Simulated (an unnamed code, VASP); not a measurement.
# Ta3N5: VASP beside the unnamed code, part 2 of 3

Wanted: the spread between two codes on one cell, functional and k mesh. The cell is taken from a series of runs on this material, whose earlier steps may have relaxed, scaled, displaced or heated it; both programs get it as it stands.

VASP 6.6.1 and the unnamed code.

So far: The starting structure; the unnamed code: dielectric response, PBEsol.

### Step 3. VASP: dielectric response, PBEsol

Level of this step: PBEsol; plane waves and PAW (Ta_pv, N) (VASP).

The same cell, functional and mesh now go to VASP, with its own data sets.

Lines of VASP's logs that name or quote its potential files are left out.

INCAR reads:

```
SYSTEM = Ta3N5
PREC = Accurate
ENCUT = 520
EDIFF = 1E-08
NELM = 120
ISMEAR = 0
SIGMA = 0.01
LREAL = .FALSE.
ALGO = Normal
GGA = PS
NBANDS = 74
LASPH = .TRUE.
LORBIT = 11
LWAVE = .FALSE.
LCHARG = .FALSE.
ISIF = 2
LEPSILON = .TRUE.
GGA_COMPAT = .FALSE.
EFERMI = MIDGAP
KPAR = 4
```

POSCAR reads:

```
Ta3N5
1.0
    1.9431000000     -5.1059000000      0.0000000000
    1.9431000000      5.1059000000      0.0000000000
    0.0000000000      0.0000000000     10.2624000000
Ta N
6 10
Direct
    0.8654500000      0.1345500000      0.4409400000
    0.1345500000      0.8654500000      0.9409400000
    0.1345500000      0.8654500000      0.5590600000
    0.8654500000      0.1345500000      0.0590600000
    0.1971000000      0.8029000000      0.2500000000
    0.8029000000      0.1971000000      0.7500000000
    0.6913800000      0.3086200000      0.9262200000
    0.3086200000      0.6913800000      0.4262200000
    0.3086200000      0.6913800000      0.0737800000
    0.6913800000      0.3086200000      0.5737800000
    0.9529900000      0.0470100000      0.8805100000
    0.0470100000      0.9529900000      0.3805100000
    0.0470100000      0.9529900000      0.1194900000
    0.9529900000      0.0470100000      0.6194900000
    0.7632200000      0.2367800000      0.2500000000
    0.2367800000      0.7632200000      0.7500000000
```

KPOINTS reads:

```
Automatic mesh
0
Gamma
3 3 2
0 0 0
```

PAW data sets: Ta_pv and N (PBE family, release 64).

Run with:

```sh
$ mpirun -np 4 vasp_std
```

Output:

```text
[banner, memory and clock lines left out]
running    4 mpi-ranks, on    1 nodes
 distrk:  each k-point on    1 cores,    4 groups
 distr:  one band on    1 cores,    1 groups

 POSCAR found type information on POSCAR TaN
 POSCAR found :  2 types and      16 ions
|                                                                             |
|               ----> ADVICE to this user running VASP <----                  |
|                                                                             |
|     You enforced a specific xc type in the INCAR file but a different       |
|     [... a line on the potential file left out ...]
|     I HOPE YOU KNOW WHAT YOU ARE DOING!                                     |
|                                                                             |

 LDA part: xc-table for (Slater+PW92), standard interpolation
 POSCAR, INCAR and KPOINTS ok, starting setup
 FFT: planning ... GRIDC
 FFT: planning ... GRID_SOFT
 FFT: planning ... GRID
 WAVECAR not read
 entering main loop
       N       E                     dE             d eps       ncg     rms          rms(c)
DAV:   1     0.110101855634E+04    0.11010E+04   -0.63113E+04  1184   0.158E+03
DAV:   2    -0.122638044299E+03   -0.12237E+04   -0.11759E+04  1382   0.463E+02
DAV:   3    -0.212887013381E+03   -0.90249E+02   -0.89274E+02  1388   0.121E+02
DAV:   4    -0.215182271887E+03   -0.22953E+01   -0.22828E+01  1448   0.198E+01
DAV:   5    -0.215245785275E+03   -0.63513E-01   -0.63381E-01  1416   0.296E+00    0.743E+01
DAV:   6    -0.180432407369E+03    0.34813E+02   -0.20409E+02  1460   0.494E+01    0.276E+01
DAV:   7    -0.179645009929E+03    0.78740E+00   -0.11218E+01  1406   0.123E+01    0.164E+01
DAV:   8    -0.179397570175E+03    0.24744E+00   -0.78057E-01  1400   0.449E+00    0.157E+00
DAV:   9    -0.179386922974E+03    0.10647E-01   -0.99409E-02  1536   0.133E+00    0.572E-01
DAV:  10    -0.179387860820E+03   -0.93785E-03   -0.13387E-02  1376   0.508E-01    0.285E-01
DAV:  11    -0.179388202960E+03   -0.34214E-03   -0.24214E-03  1368   0.208E-01    0.110E-01
DAV:  12    -0.179388371053E+03   -0.16809E-03   -0.36402E-04  1408   0.844E-02    0.315E-02
DAV:  13    -0.179388384616E+03   -0.13564E-04   -0.57741E-05  1488   0.366E-02    0.204E-02
DAV:  14    -0.179388398042E+03   -0.13425E-04   -0.23257E-05  1368   0.172E-02    0.613E-03
DAV:  15    -0.179388398885E+03   -0.84267E-06   -0.17231E-06  1464   0.639E-03    0.228E-03
DAV:  16    -0.179388399252E+03   -0.36726E-06   -0.65705E-07  1344   0.283E-03    0.883E-04
DAV:  17    -0.179388399292E+03   -0.40069E-07   -0.10133E-07  1288   0.129E-03    0.448E-04
DAV:  18    -0.179388399308E+03   -0.16249E-07   -0.50589E-08  1136   0.652E-04    0.240E-04
DAV:  19    -0.179388399322E+03   -0.13402E-07   -0.38579E-09   856   0.215E-04    0.102E-04
DAV:  20    -0.179388399328E+03   -0.63847E-08   -0.11502E-09   776   0.107E-04
   1 F= -.17938840E+03 E0= -.17938840E+03  d E =0.000000E+00
 Linear response reoptimize wavefunctions to high precision
DAV:   1    -0.179388399328E+03    0.21100E-09   -0.35226E-10   736   0.707E-05
DAV:   2    -0.179388399328E+03   -0.12733E-09   -0.10226E-10   736   0.339E-05
DAV:   3    -0.179388399328E+03   -0.14916E-09   -0.34989E-11   720   0.159E-05
 Linear response G [H, r] |phi>, progress :
  Direction:   1
       N       E                     dE             d eps       ncg     rms
RMM:   1    -0.498942343120E+03   -0.49894E+03    0.18950E+03  1531   0.289E+02
RMM:   2    -0.527235469647E+03   -0.28293E+02   -0.23422E+02  2072   0.456E+01
RMM:   3    -0.529261699083E+03   -0.20262E+01   -0.23067E+01  2301   0.971E+00
RMM:   4    -0.529381874884E+03   -0.12018E+00   -0.15573E+00  2596   0.268E+00
RMM:   5    -0.529385086055E+03   -0.32112E-02   -0.13649E-01  2533   0.665E-01
RMM:   6    -0.529385708484E+03   -0.62243E-03   -0.13003E-02  2683   0.196E-01
RMM:   7    -0.529385729814E+03   -0.21330E-04   -0.28076E-03  2731   0.698E-02
RMM:   8    -0.529385735327E+03   -0.55137E-05    0.30750E-05  2826   0.356E-02
RMM:   9    -0.529385737037E+03   -0.17092E-05   -0.14419E-03  2822   0.284E-02
RMM:  10    -0.529385738460E+03   -0.14236E-05   -0.64441E-04  2862   0.267E-02
RMM:  11    -0.529385738306E+03    0.15425E-06    0.10740E-04  2887   0.263E-02
RMM:  12    -0.529385736495E+03    0.18106E-05   -0.16199E-03  2923   0.260E-02
 Linear response G [H, r] |phi>, progress :
  Direction:   2
       N       E                     dE             d eps       ncg     rms
RMM:   1    -0.506341678163E+03   -0.50634E+03    0.20282E+03  1546   0.297E+02
RMM:   2    -0.527240566637E+03   -0.20899E+02   -0.28930E+02  2087   0.475E+01
RMM:   3    -0.529633310324E+03   -0.23927E+01   -0.31789E+01  2361   0.118E+01
RMM:   4    -0.529736871541E+03   -0.10356E+00   -0.25360E+00  2693   0.321E+00
RMM:   5    -0.529727775155E+03    0.90964E-02   -0.21910E-01  2551   0.829E-01
[...]
RMM:   3    -0.527820191965E+03   -0.22164E+01   -0.28089E+01  2354   0.110E+01
RMM:   4    -0.527842741383E+03   -0.22549E-01   -0.20882E+00  2673   0.298E+00
RMM:   5    -0.527835001649E+03    0.77397E-02   -0.17102E-01  2526   0.745E-01
RMM:   6    -0.527835541344E+03   -0.53970E-03   -0.18452E-02  2750   0.216E-01
RMM:   7    -0.527835355448E+03    0.18590E-03   -0.89646E-03  2760   0.715E-02
[...]
Direction:   3
       N       E                     dE             d eps       ncg     rms          rms(c)
RMM:   1    -0.543377726927E+01   -0.54338E+01   -0.30978E+01  2328   0.754E+00
RMM:   2    -0.607853212682E+01   -0.64475E+00   -0.29888E-01  1999   0.145E+00
RMM:   3    -0.609013559839E+01   -0.11603E-01   -0.36306E-02  1963   0.328E-01
RMM:   4    -0.609172550039E+01   -0.15899E-02   -0.53662E-03  2314   0.904E-02
RMM:   5    -0.609174783822E+01   -0.22338E-04   -0.92429E-05  2211   0.150E-02
RMM:   6    -0.609174890758E+01   -0.10694E-05   -0.12486E-05  2424   0.469E-03
RMM:   7    -0.609174898136E+01   -0.73775E-07   -0.66850E-07  2506   0.192E-03
RMM:   8    -0.609174900194E+01   -0.20587E-07   -0.80144E-06  2587   0.147E-03
RMM:   9    -0.609174898917E+01    0.12772E-07   -0.62386E-06  2581   0.140E-03
RMM:  10    -0.609174899771E+01   -0.85354E-08   -0.52207E-06  2600   0.138E-03
RMM:  11    -0.609174899733E+01    0.37446E-09   -0.74061E-06  2620   0.138E-03
 change of polarisation eV/A/(eV/A) component  3 :    -0.000    -0.000    12.183
 dielectric tensor                  component  3 :    -0.000    -0.000    11.827
 Linear response to external field, progress :
  Direction:   1
       N       E                     dE             d eps       ncg     rms          rms(c)
RMM:   1    -0.769404627763E+01   -0.76940E+01   -0.52406E+01  2361   0.747E+00
RMM:   2    -0.807349013345E+01   -0.37944E+00   -0.22092E-01  2031   0.135E+00    0.318E+00
RMM:   3    -0.794668901455E+01    0.12680E+00   -0.16747E-01  1935   0.129E+00    0.181E+00
RMM:   4    -0.807765641170E+01   -0.13097E+00   -0.19763E-01  2069   0.141E+00    0.364E-01
RMM:   5    -0.811645067196E+01   -0.38794E-01   -0.11010E-02  2054   0.295E-01    0.121E-01
RMM:   6    -0.811883964481E+01   -0.23890E-02   -0.11584E-03  2129   0.738E-02    0.858E-02
RMM:   7    -0.812093649535E+01   -0.20969E-02   -0.14815E-04  2164   0.383E-02    0.558E-02
RMM:   8    -0.812035049602E+01    0.58600E-03   -0.28323E-05  2031   0.212E-02    0.169E-02
RMM:   9    -0.812043700592E+01   -0.86510E-04    0.63519E-06  2174   0.648E-03    0.593E-03
RMM:  10    -0.812047888395E+01   -0.41878E-04    0.37313E-06  2263   0.310E-03    0.366E-03
RMM:  11    -0.812044501746E+01    0.33866E-04    0.76355E-06  2463   0.221E-03    0.486E-04
RMM:  12    -0.812044243547E+01    0.25820E-05    0.80981E-06  2616   0.199E-03    0.161E-04
RMM:  13    -0.812044176735E+01    0.66812E-06    0.12187E-05  2585   0.195E-03    0.491E-05
RMM:  14    -0.812044112761E+01    0.63974E-06    0.14585E-05  2601   0.195E-03    0.126E-05
RMM:  15    -0.812044082390E+01    0.30371E-06    0.12811E-05  2616   0.194E-03    0.961E-06
 change of polarisation eV/A/(eV/A) component  1 :    15.711     0.519     0.000
 dielectric tensor                  component  1 :    14.961     0.461     0.000
 Linear response to external field, progress :
  Direction:   2
       N       E                     dE             d eps       ncg     rms          rms(c)
RMM:   1    -0.557584228761E+01   -0.55758E+01   -0.32035E+01  2320   0.758E+00
RMM:   2    -0.611709398792E+01   -0.54125E+00   -0.33942E-01  2047   0.144E+00    0.350E+00
RMM:   3    -0.590316512514E+01    0.21393E+00   -0.78201E-01  2175   0.229E+00    0.198E+00
RMM:   4    -0.592427304687E+01   -0.21108E-01   -0.10382E-01  2173   0.107E+00    0.101E+00
RMM:   5    -0.602482131675E+01   -0.10055E+00   -0.51073E-02  2095   0.686E-01    0.290E-01
RMM:   6    -0.604522397308E+01   -0.20403E-01   -0.45992E-03  2150   0.188E-01    0.171E-01
RMM:   7    -0.605291221476E+01   -0.76882E-02   -0.92867E-04  2061   0.896E-02    0.511E-02
RMM:   8    -0.605433028521E+01   -0.14181E-02   -0.31413E-04  2145   0.303E-02    0.300E-02
RMM:   9    -0.605473278716E+01   -0.40250E-03    0.15703E-04  2332   0.174E-02    0.597E-03
RMM:  10    -0.605463952864E+01    0.93259E-04   -0.92932E-06  2245   0.594E-03    0.308E-03
RMM:  11    -0.605468891002E+01   -0.49381E-04    0.35309E-05  2402   0.282E-03    0.123E-03
RMM:  12    -0.605460223793E+01    0.86672E-04    0.77296E-05  2440   0.197E-03    0.110E-03
RMM:  13    -0.605460988311E+01   -0.76452E-05    0.61460E-05  2623   0.171E-03    0.231E-04
RMM:  14    -0.605460207867E+01    0.78044E-05    0.63118E-05  2660   0.166E-03    0.234E-04
RMM:  15    -0.605459878833E+01    0.32903E-05    0.88473E-05  2702   0.165E-03    0.141E-04
RMM:  16    -0.605459785693E+01    0.93140E-06    0.82411E-05  2714   0.164E-03    0.855E-06
 change of polarisation eV/A/(eV/A) component  2 :     0.504    11.604    -0.000
 dielectric tensor                  component  2 :     0.448    11.311    -0.000
 Linear response to external field, progress :
  Direction:   3
       N       E                     dE             d eps       ncg     rms          rms(c)
RMM:   1    -0.543377726927E+01   -0.54338E+01   -0.30978E+01  2328   0.754E+00
RMM:   2    -0.607853284222E+01   -0.64476E+00   -0.29889E-01  2000   0.145E+00    0.345E+00
RMM:   3    -0.590900063150E+01    0.16953E+00   -0.10682E+00  2193   0.239E+00    0.195E+00
RMM:   4    -0.592484291619E+01   -0.15842E-01   -0.95886E-02  2237   0.952E-01    0.105E+00
RMM:   5    -0.603337161872E+01   -0.10853E+00   -0.49388E-02  2083   0.697E-01    0.251E-01
RMM:   6    -0.604661096048E+01   -0.13239E-01   -0.51050E-03  2058   0.209E-01    0.107E-01
RMM:   7    -0.605379050153E+01   -0.71795E-02   -0.10200E-03  2044   0.838E-02    0.572E-02
RMM:   8    -0.605353004132E+01    0.26046E-03   -0.82252E-04  2207   0.613E-02    0.367E-02
RMM:   9    -0.605439436703E+01   -0.86433E-03    0.49703E-05  2194   0.241E-02    0.642E-03
RMM:  10    -0.605417996306E+01    0.21440E-03   -0.39570E-06  2242   0.817E-03    0.355E-03
RMM:  11    -0.605421555130E+01   -0.35588E-04   -0.23252E-05  2378   0.326E-03    0.110E-03
RMM:  12    -0.605420272680E+01    0.12825E-04    0.49745E-07  2438   0.204E-03    0.935E-04
RMM:  13    -0.605419229836E+01    0.10428E-04   -0.92166E-06  2549   0.170E-03    0.292E-04
RMM:  14    -0.605418987268E+01    0.24257E-05   -0.78125E-06  2633   0.143E-03    0.125E-04
RMM:  15    -0.605418952041E+01    0.35226E-06   -0.53136E-06  2649   0.138E-03    0.449E-05
RMM:  16    -0.605418864749E+01    0.87292E-06   -0.93056E-07  2690   0.138E-03    0.363E-05
RMM:  17    -0.605418908215E+01   -0.43466E-06   -0.11904E-05  2688   0.137E-03    0.360E-06
 change of polarisation eV/A/(eV/A) component  3 :    -0.000    -0.000    11.651
 dielectric tensor                  component  3 :    -0.000    -0.000    11.354
 Born effective charges drift removed
```

### Going back: too coarse a k mesh for the dielectric tensor

The dielectric tensor of VASP's dielectric run in step 3 comes from a 3×3×2 mesh. It converges far more slowly with the k mesh than the energy does, because the transitions with the least energy weigh most and often lie in a small part of the zone. VASP doesn't warn of that, so only denser meshes can show it.

The rerun has a denser mesh. Changes to INCAR:

```diff
-KPAR = 4
```

KPOINTS:

```
Automatic mesh
0
Gamma
18 18 12
0 0 0
```

VASP rounds the bands to 80 for these ranks. The runs of the test:

| run | k mesh | ε∞ xx | ε∞ yy | ε∞ zz |
| --- | --- | --- | --- | --- |
| first run | 3×3×2 | 14.961 | 11.311 | 11.354 |
| the same again | 3×3×2 | 14.961 | 11.311 | 11.354 |
| test | 5×5×3 | 12.518 | 11.051 | 10.725 |
| test | 6×6×4 | 11.951 | 11.049 | 10.665 |
| test | 9×9×6 | 11.557 | 11.037 | 10.661 |
| test | 12×12×8 | 11.435 | 11.037 | 10.665 |
| rerun | 18×18×12 | 11.397 | 11.037 | 10.666 |

The last two rows agree within 0.039 in ε∞, so these results are converged in this setting to about that. The first run was on 4 MPI ranks of AMD EPYC 9R45 (Zen 5), shared host. The new runs used another build of VASP 6.6.1, and the rerun was on 8 MPI ranks of AMD EPYC (Zen 3) in a virtual machine, shared host.

ε∞ xx goes from 14.961 to 11.397 (-23.8 %), ε∞ yy goes from 11.311 to 11.037 (-2.4 %) and ε∞ zz goes from 11.354 to 10.666 (-6.1 %). The new values replace the first ones. The other numbers above are still those of the first settings.

[end of part 2 of 3]

[Lines on the potential files, build, host, timing and source positions are cut from VASP's logs without a mark.]

[Logs are printed without paths, hosts, clocks, repeated set-up lines and the standing remarks that a program may print on its own settings, such as how far it seeks lower states.]

[Hosts, paths, dates, database ids (printed as entryN), source tags and the programs' standing remarks are cut or masked in the printed files.]

[VASP runs that did not converge can be left out without a line of their own.]
